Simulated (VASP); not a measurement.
# MgCdO (P4/mmm) in VASP: a series of runs, part 3 of 3

VASP 6.6.1. The steps go on from the part before.

**4. Single point, PBE**

This run uses another cell than the first one, of 22.49 Å³/atom, 0.977 times its volume.

File INCAR:

```
PREC     = Accurate       # precision mode
ENCUT    = 600            # plane-wave cutoff, eV
EDIFF    = 1E-6           # SCF threshold, eV
ISMEAR   = 0              # smearing method
SIGMA    = 0.1            # smearing width, eV
LREAL    = False          # projectors in reciprocal space
LASPH    = True           # aspherical terms in the spheres
NELM     = 120            # most SCF steps
ALGO     = Normal         # electronic algorithm
ISIF     = 2              # what is computed and relaxed
LWAVE    = False          # write WAVECAR
LCHARG   = False          # write CHGCAR
GGA      = PE             # functional
NBANDS   = 25             # bands
GGA_COMPAT= False
```

File KPOINTS:

```
regular mesh
0
Gamma
  6 6 4
```

File POSCAR:

```
MgCdO
1.0
    3.1721165802      0.0000000000      0.0000000000
    0.0000000000      3.1721165802      0.0000000000
    0.0000000000      0.0000000000      6.7039446044
Mg Cd O
1 1 1
Direct
    0.0000000000      0.0000000000      0.5000000000
    0.0000000000      0.0000000000      0.0000000000
    0.5000000000      0.5000000000      0.0000000000
```

Potentials or basis: VASP PAW PBE potentials, release 64 (Mg_sv, Cd_sv_GW, O).

On the command line:

```bash
$ cat potpaw_PBE.64/Mg_sv/POTCAR potpaw_PBE.64/Cd_sv_GW/POTCAR potpaw_PBE.64/O/POTCAR > POTCAR
$ mpirun -np 1 vasp_std > vasp.out
```

OUTCAR:

```text
PREC = Accurate
   ENCUT = 600
   EDIFF = 1E-6
   ISMEAR = 0
   LREAL = False
   LASPH = True
   NELM = 120
   ISIF = 2
   GGA = PE

 ion  position               nearest neighbor table
   1  0.000  0.000  0.500-
   2  0.000  0.000  0.000-   3 2.24   3 2.24   3 2.24   3 2.24
   3  0.500  0.500  0.000-   2 2.24   2 2.24   2 2.24   2 2.24

  LATTYP: Found a simple tetragonal cell.
 ALAT       =     3.1721165802
 C/A-ratio  =     2.1133979269

  Lattice vectors:

 A1 = (   3.1721165802,   0.0000000000,   0.0000000000)
 A2 = (   0.0000000000,   3.1721165802,   0.0000000000)
 A3 = (   0.0000000000,   0.0000000000,   6.7039446044)

Analysis of symmetry for initial positions (statically):
=====================================================================
 Subroutine PRICEL returns:
 Original cell was already a primitive cell.

 Routine SETGRP: Setting up the symmetry group for a
 simple tetragonal supercell.

 Subroutine GETGRP returns: Found 16 space group operations
 (whereof 16 operations were pure point group operations)
 out of a pool of 16 trial point group operations.

[... 162 lines left out ...]

  energy without entropy =       -8.15109603  energy(sigma->0) =       -8.15415549

 E-fermi :   2.2717     XC(G=0):  -8.8405

 val. band max:        2.2349833858   @ k =   0.5000   0.0000   0.5000
 cond. band min:       2.3195939231   @ k =   0.1667   0.0000   0.2500
 fundamental gap:      0.0846105373
 Fermi energy:         2.2717409652

 k-point     1 :       0.0000    0.0000    0.0000
  band No.  band energies     occupation
      1     -99.6817      2.00000
      2     -74.1354      2.00000
      3     -60.9306      2.00000
      4     -60.6638      2.00000
      5     -60.6638      2.00000
      6     -40.9382      2.00000
[... 661 lines left out ...]
     24      10.2425      0.00000
     25      12.7193      0.00000

 [... further k-points ...]

------------------------ aborting loop because EDIFF is reached ----------------------------------------

  FORCE on cell =-STRESS in cart. coord.  units (eV):
  Direction    XX          YY          ZZ          XY          YZ          ZX
  --------------------------------------------------------------------------------------
  -------------------------------------------------------------------------------------
  Total       -0.1733038     -0.1733038     -0.0600914      0.0000000     -0.0000000      0.0000000
  in kB       -4.1161376     -4.1161376     -1.4272311      0.0000000     -0.0000000      0.0000000
  external PRESSURE =      -3.2198354 kB  Pullay stress =       0.0000000 kB

 VOLUME and BASIS-vectors are now :
 -----------------------------------------------------------------------------
  energy-cutoff  :      600.00
  volume of cell :       67.46
      direct lattice vectors                 reciprocal lattice vectors
     3.172116580  0.000000000  0.000000000     0.315246926  0.000000000  0.000000000
     0.000000000  3.172116580  0.000000000     0.000000000  0.315246926  0.000000000
     0.000000000  0.000000000  6.703944604     0.000000000  0.000000000  0.149165910

 POSITION                                       TOTAL-FORCE (eV/Angst)
 -----------------------------------------------------------------------------------
      0.00000      0.00000      3.35197         0.000000      0.000000      0.000000
      0.00000      0.00000      0.00000         0.000000      0.000000      0.000000
      1.58606      1.58606      0.00000         0.000000      0.000000      0.000000
 -----------------------------------------------------------------------------------
    total drift:                                0.000000      0.000000     -0.000000

  FREE ENERGIE OF THE ION-ELECTRON SYSTEM (eV)
  ---------------------------------------------------
  free  energy   TOTEN  =        -8.1572149423 eV

  energy  without entropy=       -8.1510960329  energy(sigma->0) =       -8.15415549
```

Run time: 1.9 min. Hardware: 1 thread of AMD EPYC 7R43 (Zen 3), shared host; peak memory 0.21 GiB.

What came out:

```yaml
Free_energy: -8.1572 eV
Pressure: -0.3 GPa
Band_gap_on_the_k_mesh: zero (band 18 reaches 4.10 eV, above the bottom of band 19 at 0.53 eV)
```

Stress tensor (GPa, compression positive):
```
-0.41  0.00  0.00
 0.00 -0.41  0.00
 0.00  0.00 -0.14
```

Levels at points of the mesh, in eV from the Fermi level:
| k point | band 15 | band 16 | band 17 | band 18 | band 19 | band 20 | band 21 | band 22 |
| --- | --- | --- | --- | --- | --- | --- | --- | --- |
| (0.00, 0.00, 0.00) | -4.33 | -3.75 | -2.80 | -2.80 | 0.05 | 0.93 | 8.47 | 8.97 |
| (0.50, 0.00, 0.00) | -4.90 | -1.94 | -0.59 | -0.50 | -0.44 | 1.42 | 5.15 | 5.25 |
| (0.50, 0.50, 0.00) | -4.58 | -4.58 | -2.10 | 1.37 | 2.37 | 2.37 | 3.94 | 4.21 |
| (0.00, 0.00, 0.50) | -4.94 | -2.80 | -2.80 | -2.39 | -1.74 | 3.70 | 4.42 | 8.48 |
| (0.50, 0.00, 0.50) | -4.84 | -2.08 | -1.16 | -0.59 | -0.04 | 2.86 | 3.30 | 5.12 |
| (0.50, 0.50, 0.50) | -4.58 | -4.58 | -2.12 | 1.83 | 2.35 | 2.35 | 2.61 | 4.14 |

Caveat: the cutoff is under 1.25 times the usual one of these potentials, so pressure, stress and relaxed cells hold a basis-set (Pulay) error.

**5. Relaxation of cell and atoms, PBE**

This run uses another cell than the first one, of 15.41 Å³/atom, 0.669 times its volume.

File INCAR:

```
SYSTEM = MgCdO
PREC = Accurate
ENCUT = 600
EDIFF = 1E-7
ISMEAR = 0
SIGMA = 0.1
LREAL = .False.
LASPH = .True.
NELM = 120
ALGO = Normal
ISIF = 3
LWAVE = .False.
LCHARG = .False.
GGA = PE
IBRION = 2
NSW = 90
EDIFFG = -0.04
GGA_COMPAT = .False.
NELMIN = 4
```

File KPOINTS:

```
Automatic mesh
0
Gamma
  6 6 4
  0 0 0
```

File POSCAR:

```
MgCdO
1.0
    3.2278556000      0.0000000000      0.0000000000
    0.0000000000      3.2278556000      0.0000000000
    0.0000000000      0.0000000000      4.4375386800
Mg Cd O
1 1 1
Direct
    0.0000000000      0.0000000000      0.5000000000
    0.0000000000      0.0000000000      0.0000000000
    0.5000000000      0.5000000000      0.0000000000
```

On the command line:

```bash
$ cat potpaw_PBE.64/Mg_sv/POTCAR potpaw_PBE.64/Cd_sv_GW/POTCAR potpaw_PBE.64/O/POTCAR > POTCAR
$ mpirun -np 1 vasp_std > vasp.out
```

Wall time 2.4 min (1 thread of Intel Xeon 6975P-C (Granite Rapids), shared host); peak memory 0.21 GiB.

It converged, with:

```
Free energy                            : -7.5820 eV
Relaxed volume                         : 18.76 Å³/atom
Relaxed cell                           : a = 3.184 Å, b = 3.184 Å, c = 5.551 Å, α = 90.00°, β = 90.00°, γ = 90.00°
Space group after relaxing (to 0.05 Å) : P4/mmm (No. 123)
Energy gained by relaxing              : 667.9 meV/atom
Ionic steps                            : 9
Pressure after relaxing                : -0.1 GPa
Band gap on the k mesh                 : zero (band 18 reaches 4.47 eV, above the bottom of band 19 at 1.91 eV)
```

Step by step:
| step | energy change (eV) | largest force (eV/Å) | pressure (GPa) | volume (Å³) |
| --- | --- | --- | --- | --- |
| 1 | 0.0000 | 0.0000 | 27.39 | 46.23 |
| 2 | -1.6298 | 0.0000 | -12.76 | 64.83 |
| 3 | -1.9097 | 0.0000 | -2.16 | 58.44 |
| 4 | -1.9143 | 0.0000 | -3.25 | 59.12 |
| 5 | -1.9139 | 0.0000 | -3.66 | 59.38 |
| 6 | -2.0022 | 0.0000 | -0.35 | 56.41 |
| 7 | -2.0036 | 0.0000 | 0.26 | 56.05 |
| 8 | -2.0036 | 0.0000 | 0.14 | 56.11 |
| 9 | -2.0038 | 0.0000 | -0.15 | 56.27 |

Final structure:
```
CELL_PARAMETERS angstrom
3.18390 0.00000 0.00000
0.00000 3.18390 0.00000
0.00000 0.00000 5.55107
ATOMIC_POSITIONS crystal
Mg 0.00000 0.00000 0.50000
Cd 0.00000 0.00000 0.00000
O 0.50000 0.50000 0.00000
```

Levels at points of the mesh, in eV from the Fermi level:
```csv
k point,band 16,band 17,band 18,band 19,band 20,band 21
"(0.00, 0.00, 0.00)",-4.30,-3.25,-3.25,0.74,1.41,8.00
"(0.50, 0.00, 0.00)",-2.42,-1.10,-0.74,-0.11,0.90,5.69
"(0.50, 0.50, 0.00)",-5.08,-2.55,0.15,2.19,2.19,3.48
"(0.00, 0.00, 0.50)",-3.25,-3.25,-2.30,-1.75,5.52,6.38
"(0.50, 0.00, 0.50)",-2.73,-1.86,-1.10,0.45,2.82,3.00
"(0.50, 0.50, 0.50)",-5.05,-2.64,0.82,1.63,2.16,2.16
```

Caveat: the cutoff is under 1.25 times the usual one of these potentials, so pressure, stress and relaxed cells hold a basis-set (Pulay) error; the volume moved by over 15 % at a fixed basis, so the end points are rough.

**6. Overview**

```csv
task,potentials or basis,spin,cell,k mesh,cutoff (eV),second run,gap on the mesh (eV),pressure (GPa)
single point,"VASP PAW PBE potentials, release 64 (Mg, Cd, O)",off,"a = 3.166, b = 3.166, c = 6.889 Å, 3 atoms",14 × 14 × 8,520,-,none,0.6
single point,"VASP PAW PBE potentials, release 64 (Mg_sv, Cd_sv_GW, O)","collinear, ferromagnetic start","a = 3.172, b = 3.172, c = 6.704 Å, 3 atoms",6 × 6 × 4,600,valence_matched,none,-0.3
single point,"VASP PAW PBE potentials, release 64 (Mg_sv, Cd_sv_GW, O)",off,"a = 3.172, b = 3.172, c = 6.704 Å, 3 atoms",6 × 6 × 4,600,valence_matched,none,-0.3
relaxation of cell and atoms,"VASP PAW PBE potentials, release 64 (Mg_sv, Cd_sv_GW, O)",off,"relaxed from a = 3.228, b = 3.228, c = 4.438 Å, 3 atoms",6 × 6 × 4,600,valence_matched,none,-0.1
```

Alike in all rows: level PBE; smearing gaussian 0.1 eV.

Caveats: the cutoff is under 1.25 times the usual one of these potentials, so pressure, stress and relaxed cells hold a basis-set (Pulay) error (some runs); the volume moved by over 15 % at a fixed basis, so the end points are rough (some runs).

Total energies depend on the potentials used, so only differences within one code and one set of settings carry meaning.

The «fundamental gap» in VASP's log is the distance between the sampled levels on either side of the Fermi energy, which even a metal has on a finite mesh.

A second look at the settings:

A setting needs another look in some of the VASP runs behind these results. With these potentials the plane-wave cutoff is too low for an accurate stress. An incomplete basis shows most in the stress, where it acts as a false pressure (Pulay stress), and so also in a relaxed cell. The usual choice for stresses is about 1.3 times the largest ENMAX.

Each run in the table below was done again with the change shown and all else as before. No other runs are compared here.

| run | change | quantity | first run | second run |
| --- | --- | --- | --- | --- |
| MgCdO, PBE, 6×6×4 mesh, Mg_sv Cd_sv_GW, relaxed cell | ENCUT 600 → 650 | relaxed volume per atom (Å³) | 18.76 | 19.30 |
| MgCdO, PBE, 6×6×4 mesh, Mg_sv Cd_sv_GW, fixed geometry | ENCUT 600 → 650 | pressure (GPa) | -0.32 | -0.25 |

As far as this setting goes, the second runs' values are the better ones. But at least one second run ends far from its input cell, whose plane waves it kept, so it should be relaxed again from there. The other settings and the input cells are as before, and weren't tested. What the text above works out from the first values needs another look.

All runs used VASP 6.6.1, the later ones in a build with local bug fixes that don't change this comparison. The second runs took 37 s to 135 s each on one core of an Intel Xeon, on a shared host.
